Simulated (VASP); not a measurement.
# PbSe (Cmcm) in VASP: G0W0 quasiparticle levels with PBE

Aim: the G0W0 quasiparticle levels of PbSe with PBE.

Everything below comes from runs of VASP 6.6.1. Logs are shortened: lines on timing, memory, paths and dates and some standing lists are left out, and cuts for length are marked.

### Step 1. The cell of the first run

Symmetry: Cmcm, No. 63, orthorhombic system. The conventional cell has a = 4.310 Å, b = 12.268 Å, c = 4.450 Å, α = 90.00°, β = 90.00°, γ = 90.00°. Within 3.7 Å of Pb (site symmetry m2m) lie 5 Se at 2.82 to 3.10 Å. Within 3.7 Å of Se (site symmetry m2m) lie 5 Pb at 2.82 to 3.10 Å.

### Step 2. G0W0 quasiparticle levels, PBE

POSCAR

```
PbSe
1.0
    2.1548765900     -6.1339473500      0.0000000000
    2.1548765900      6.1339473500      0.0000000000
    0.0000000000      0.0000000000      4.4504935700
Pb Se
2 2
Direct
    0.3682392700      0.6317607300      0.2500000000
    0.6317607300      0.3682392700      0.7500000000
    0.1387100400      0.8612899600      0.2500000000
    0.8612899600      0.1387100400      0.7500000000
```

INCAR.step1

```
SYSTEM = PbSe
PREC     = Accurate       ! precision mode
ENCUT    = 500            ! plane-wave cutoff, eV
EDIFF    = 1E-8           ! SCF threshold, eV
ISMEAR   = 0              ! smearing method
SIGMA    = 0.01           ! smearing width, eV
LREAL    = .FALSE.        ! projectors in reciprocal space
LASPH    = .TRUE.         ! aspherical terms in the spheres
NELM     = 60             ! most SCF steps
ALGO     = Normal         ! electronic algorithm
LWAVE    = .TRUE.         ! write WAVECAR
LCHARG   = .FALSE.        ! write CHGCAR
GGA      = PE             ! functional
```

INCAR.step2

```
SYSTEM = PbSe
PREC     = Accurate       ! precision mode
ENCUT    = 500            ! plane-wave cutoff, eV
EDIFF    = 1E-8           ! SCF threshold, eV
ISMEAR   = 0              ! smearing method
SIGMA    = 0.01           ! smearing width, eV
LREAL    = .FALSE.        ! projectors in reciprocal space
LASPH    = .TRUE.         ! aspherical terms in the spheres
NELM     = 1              ! most SCF steps
ALGO     = Exact          ! electronic algorithm
LWAVE    = .TRUE.         ! write WAVECAR
LCHARG   = .FALSE.        ! write CHGCAR
GGA      = PE             ! functional
NBANDS   = 757            ! bands
LOPTICS  = .TRUE.         ! frequency-dependent dielectric function
ISTART   = 1
```

INCAR.step3

```
SYSTEM = PbSe
PREC     = Accurate       ! precision mode
ENCUT    = 500            ! plane-wave cutoff, eV
EDIFF    = 1E-8           ! SCF threshold, eV
ISMEAR   = 0              ! smearing method
SIGMA    = 0.01           ! smearing width, eV
LREAL    = .FALSE.        ! projectors in reciprocal space
LASPH    = .TRUE.         ! aspherical terms in the spheres
ALGO     = EVGW0          ! electronic algorithm
LWAVE    = .FALSE.        ! write WAVECAR
LCHARG   = .FALSE.        ! write CHGCAR
GGA      = PE             ! functional
NELMGW   = 1            
NBANDS   = 757            ! bands
ENCUTGW  = 200            ! cutoff of the response function
NOMEGA   = 48             ! frequency points
PRECFOCK = Fast         
ISTART   = 1            
NBANDSGW = 30
```

KPOINTS

```
Automatic mesh
0
G
  3 3 3
  0 0 0
```

Potentials or basis: VASP PAW PBE potentials, release 64 (Pb_d_GW, Se_GW).

Run with:

```bash
cat potpaw_PBE.64/Pb_d_GW/POTCAR potpaw_PBE.64/Se_GW/POTCAR > POTCAR
cp INCAR.step1 INCAR
mpirun -np 1 vasp_std > vasp.out
cp INCAR.step2 INCAR
mpirun -np 1 vasp_std > vasp.out
cp INCAR.step3 INCAR
mpirun -np 1 vasp_std > vasp.out
```

OUTCAR:

```text
SYSTEM = PbSe
   PREC = Accurate
   ENCUT = 500
   EDIFF = 1E-8
   ISMEAR = 0
   LREAL = .FALSE.
   LASPH = .TRUE.
   GGA = PE
   NELMGW = 1
   ENCUTGW = 200
   PRECFOCK = Fast
   ISTART = 1

 ion  position               nearest neighbor table
   1  0.368  0.632  0.250-   3 2.82
   2  0.632  0.368  0.750-   4 2.82
   3  0.139  0.861  0.250-   1 2.82
   4  0.861  0.139  0.750-   2 2.82

  LATTYP: Found a base centered orthorhombic cell.
 ALAT       =     4.3097531800
 B/A-ratio  =     2.8465422932
 C/A-ratio  =     1.0326562530

  Lattice vectors:

 A1 = (   2.1548765900,  -6.1339473500,   0.0000000000)
 A2 = (   2.1548765900,   6.1339473500,   0.0000000000)
 A3 = (   0.0000000000,   0.0000000000,   4.4504935700)

Analysis of symmetry for initial positions (statically):
=====================================================================
 Subroutine PRICEL returns:
 Original cell was already a primitive cell.

 Routine SETGRP: Setting up the symmetry group for a
 base centered orthorhombic supercell.

 Subroutine GETGRP returns: Found  8 space group operations
 (whereof  4 operations were pure point group operations)
 out of a pool of  8 trial point group operations.

The static configuration has the point symmetry C_2h.
 The point group associated with its full space group is D_2h.

Analysis of symmetry for dynamics (positions and initial velocities):
=====================================================================
 Subroutine PRICEL returns:
 Original cell was already a primitive cell.

 Routine SETGRP: Setting up the symmetry group for a
 base centered orthorhombic supercell.

 Subroutine GETGRP returns: Found  8 space group operations
 (whereof  4 operations were pure point group operations)
 out of a pool of  8 trial point group operations.

The dynamic configuration has the point symmetry C_2h.
 The point group associated with its full space group is D_2h.

 Subroutine INISYM returns: Found  8 space group operations
 (whereof  4 operations are pure point group operations),
 and found     1 'primitive' translations

----------------------------------------------------------------------------------------

                                     Primitive cell

  volume of cell :     117.6524

[... 38 lines left out ...]

  Shift w.r.t. Gamma in fractional coordinates (k-lattice)
     0.000000000  0.000000000  0.000000000

 Subroutine IBZKPT returns following result:
 ===========================================

 Found      8 irreducible k-points:

 Following reciprocal coordinates:
            Coordinates               Weight
  0.000000  0.000000  0.000000      1.000000
  0.333333 -0.000000  0.000000      4.000000
  0.333333  0.333333  0.000000      2.000000
 -0.333333  0.333333  0.000000      2.000000
  0.000000  0.000000  0.333333      2.000000
  0.333333 -0.000000  0.333333      8.000000
  0.333333  0.333333  0.333333      4.000000
 -0.333333  0.333333  0.333333      4.000000
   k-points           NKPTS =      8   k-points in BZ     NKDIM =     27   number of bands    NBANDS=    757
   number of dos      NEDOS =    301   number of ions     NIONS =      4
   total plane-waves  NPLWV =  73728
   dimension x,y,z NGX =    48 NGY =   48 NGZ =   32
   dimension x,y,z NGXF=    96 NGYF=   96 NGZF=   64
   ions per type =               2   2
   NGX,Y,Z   is equivalent  to a cutoff of  12.27, 12.27, 11.95 a.u.
   NGXF,Y,Z  is equivalent  to a cutoff of  24.55, 24.55, 23.91 a.u.
 SYSTEM =  PbSe
   PREC   = accura    normal or accurate (medium, high low for compatibility)
   ISTART =      1    job   : 0-new  1-cont  2-samecut
   ICHARG =      0    charge: 1-file 2-atom 10-const
   ISPIN  =      1    spin polarized calculation?
   LNONCOLLINEAR =      F non collinear calculations
   LSORBIT =      F    spin-orbit coupling
   LASPH  =      T    aspherical Exc in radial PAW
   ENCUT  =  500.0 eV  36.75 Ry    6.06 a.u.  11.85 11.85  8.11*2*pi/ulx,y,z
   NELM   =     60;   NELMIN=  2; NELMDL=  0     # of ELM steps
   EDIFF  = 0.1E-07   stopping-criterion for ELM
   LREAL  =      F    real-space projection
   EDIFFG = 0.1E-06   stopping-criterion for IOM
   NSW    =      0    number of steps for IOM
   IBRION =     -1    ionic relax: 0-MD 1-quasi-New 2-CG
   NFREE  =      0    steps in history (QN), initial steepest desc. (CG)
   ISIF   =      0    stress and relaxation
   ISYM   =      3    0-nonsym 1-usesym 2-fastsym
   POTIM  = 0.5000    time-step for ionic-motion
   TEBEG  =    0.0;   TEEND  =   0.0 temperature during run
   PSTRESS=    0.0 pullay stress
   NELECT =      44.0000    total number of electrons
   NUPDOWN=      -1.0000    fix difference up-down
   EMIN   =  10.00;   EMAX   =-10.00  energy-range for DOS
   EFERMI =   0.00;   METHOD = LEGACY
   ISMEAR =     0;   SIGMA  =   0.01  broadening in eV -4-tet -1-fermi 0-gaus
   EFERMI_NEDOS =   21; number of points for ismear=-14 and -15
   IALGO  =     38    algorithm
   IMIX   =      4    mixing-type and parameters
     AMIX     =   0.40;   BMIX     =  1.00
     AMIX_MAG =   1.60;   BMIX_MAG =  1.00
  volume/ion in A,a.u.               =      29.41       198.49
  Fermi-wavevector in a.u.,A,eV,Ry     =   1.179484  2.228902 18.928198  1.391183
  Thomas-Fermi vector in A             =   2.315794
   LORBIT       =      0    0 simple, 1 ext, 2 COOP (PROOUT), +10 PAW based schemes
   GGA     = PE    functional components
   LHFCALC =     T    Hartree Fock is set to
   PRECFOCK=fast      Normal, Fast or Accurate (Low or Medium for compatibility)
   ENCUT4O =  -1.0   cutoff for four orbital integrals eV
   NKREDX  =     1    reduce k-point grid by
   NKREDY  =     1    reduce k-point grid by
   NKREDZ  =     1    reduce k-point grid by
   AEXX    =    1.0000 exact exchange contribution
   HFSCREEN=    0.0000 screening length (either q_TF or 0.3 A-1)
   HFSCREENC=   0.0000 screening length for correlation (either q_TF or 0.3 A-1)
   ENCUTFOCK=  -1.0 apply spherical cutoff to Coloumb kernel
   IVDW    =     0    specifies the selected vdW correction
   LEPSILON=     F    determine dielectric tensor
   LRPA    =     F    only Hartree local field effects (RPA)
   LRPAFORCE           =     F    calculate RPA forces
   ENCUTGW             = 200.0    cutoff for response function in eV
   ENCUTGWSOFT         = 160.0    soft cutoff for Coulomb kernel in GW response function in eV
   ENCUTLF             =  -1.0    cutoff for local field effects
   NELMGW              =     1    number of iterations in solving QP/BSE equation
   NELMHF              =     1    number of iterations in the inner HF iteration
   NKREDLFX            =     1    NKREDLFY  =   1   NKREDLFZ  =   1
 non-spin polarized calculation
 Gauss-broadening in eV      SIGMA  =   0.01
  energy-cutoff  :      500.00
  volume of cell :      117.65
 maximum number of plane-waves:      3001
  NGX = 28; NGY = 28; NGZ = 18
   NGX = 23   NGY = 23   NGZ = 17
 maximum number of plane-waves:       770

 QP shifts <psi_nk| G(iteration)W_0 |psi_nk>: iteration 1
 for sc-GW calculations column KS-energies equals QP-energies in previous step
 and V_xc(KS)=  KS-energies - (<T + V_ion + V_H > + <T+V_H+V_ion>^1  + <V_x>^1)

 k-point   1 :       0.0000    0.0000    0.0000
  band No.  KS-energies  QP-energies   sigma(KS)   V_xc(KS)     V^pw_x(r,r')   Z            occupation Imag(sigma)

      1    -136.5718    -163.5402     -28.8076       5.4464     -36.1594       0.7873       2.0000       1.7213
      2    -136.5718    -163.5402     -28.8076       5.4464     -36.1594       0.7873       2.0000       1.7213
      3     -13.9877     -22.7916     -20.8943      -9.9485     -25.1691       0.8043       2.0000       1.2159
      4     -13.9002     -22.9452     -21.1201      -9.8648     -25.2664       0.8036       2.0000       1.1134
      5     -13.8955     -22.9285     -21.0927      -9.8436     -25.2162       0.8030       2.0000       1.0980
      6     -13.8893     -22.9363     -21.1019      -9.8362     -25.2202       0.8030       2.0000       1.0960
[... 260 lines left out ...]
     29       9.6906       9.8652      -7.9123      -8.1195      -3.7811       0.8427       0.0000      -0.8109
     30      10.4822      10.6849      -7.8101      -8.0508      -3.6198       0.8425       0.0000      -0.8466
```

OUTCAR.step1:

```text
SYSTEM = PbSe
   PREC = Accurate
   ENCUT = 500
   EDIFF = 1E-8
   ISMEAR = 0
   LREAL = .FALSE.
   LASPH = .TRUE.
   NELM = 60
[... 443 lines left out ...]
      2.15488     -1.61643      3.33787         0.000000      0.111932      0.000000
      2.15488      4.43227      1.11262         0.000000      0.329887      0.000000
      2.15488     -4.43227      3.33787         0.000000     -0.329887     -0.000000
 -----------------------------------------------------------------------------------
    total drift:                                0.000000     -0.000000     -0.000000

  FREE ENERGIE OF THE ION-ELECTRON SYSTEM (eV)
  ---------------------------------------------------
  free  energy   TOTEN  =       -16.2511248045 eV

  energy  without entropy=      -16.2511248045  energy(sigma->0) =      -16.25112480
```

Wall time 78 min (1 thread of Intel Xeon Platinum 8488C (Sapphire Rapids), shared host); peak memory 2.1 GiB.

What came out:

* Quasiparticle gap: 2.39 eV
* Least direct quasiparticle gap: 2.65 eV
* Band gap of the starting levels on the mesh: 1.35 eV
* Least direct gap of the starting levels on the mesh: 1.56 eV

Caveat: the k points lie up to 0.52 Å⁻¹ apart; screening cutoff and mesh are small and nothing is extrapolated, so the quasiparticle values aren't converged; spin-orbit coupling is left out, which moves the levels of the heavy elements.

A second look at the settings:

There is a warning in the output of the VASP run above:

```
Automatic setting of frequency mesh for GW failed. Frequency mesh
properly not suitable for determining QP energies. Consider
increasing number of kpoints.
```

The frequency grid, with NOMEGA = 48 and OMEGAMAX left to VASP, is too coarse for a Kohn–Sham gap of 1.35 eV. The warning speaks of k-points, but it appears when OMEGAMAX/NOMEGA is more than about half the Kohn–Sham gap, and a denser frequency grid ends it on the same k mesh.

The run was repeated with these lines in the INCAR, all else as before:

```
NOMEGA = 96
OMEGAMAX = 30
```

The warning no longer appears. A third run, with NOMEGA = 192, tests whether that is enough.

|  | first run | second run | third run |
| --- | --- | --- | --- |
| quasiparticle gap (eV) | 2.39 | 1.69 | 1.68 |
| least direct quasiparticle gap (eV) | 2.65 | 1.95 | 1.94 |

The coarse grid made the gap 0.70 eV wider than the second run's. Refining further moves it by only 0.01 eV, so about 1.68 eV is the value to keep from these settings. The k mesh, the bands and the response cutoff are unchanged, so this says nothing about their convergence.

All runs used VASP 6.6.1, the later ones in a build with local bug fixes that don't change this comparison. The second took 102 min on one core of an Intel Xeon Platinum 8259CL, on a shared host.
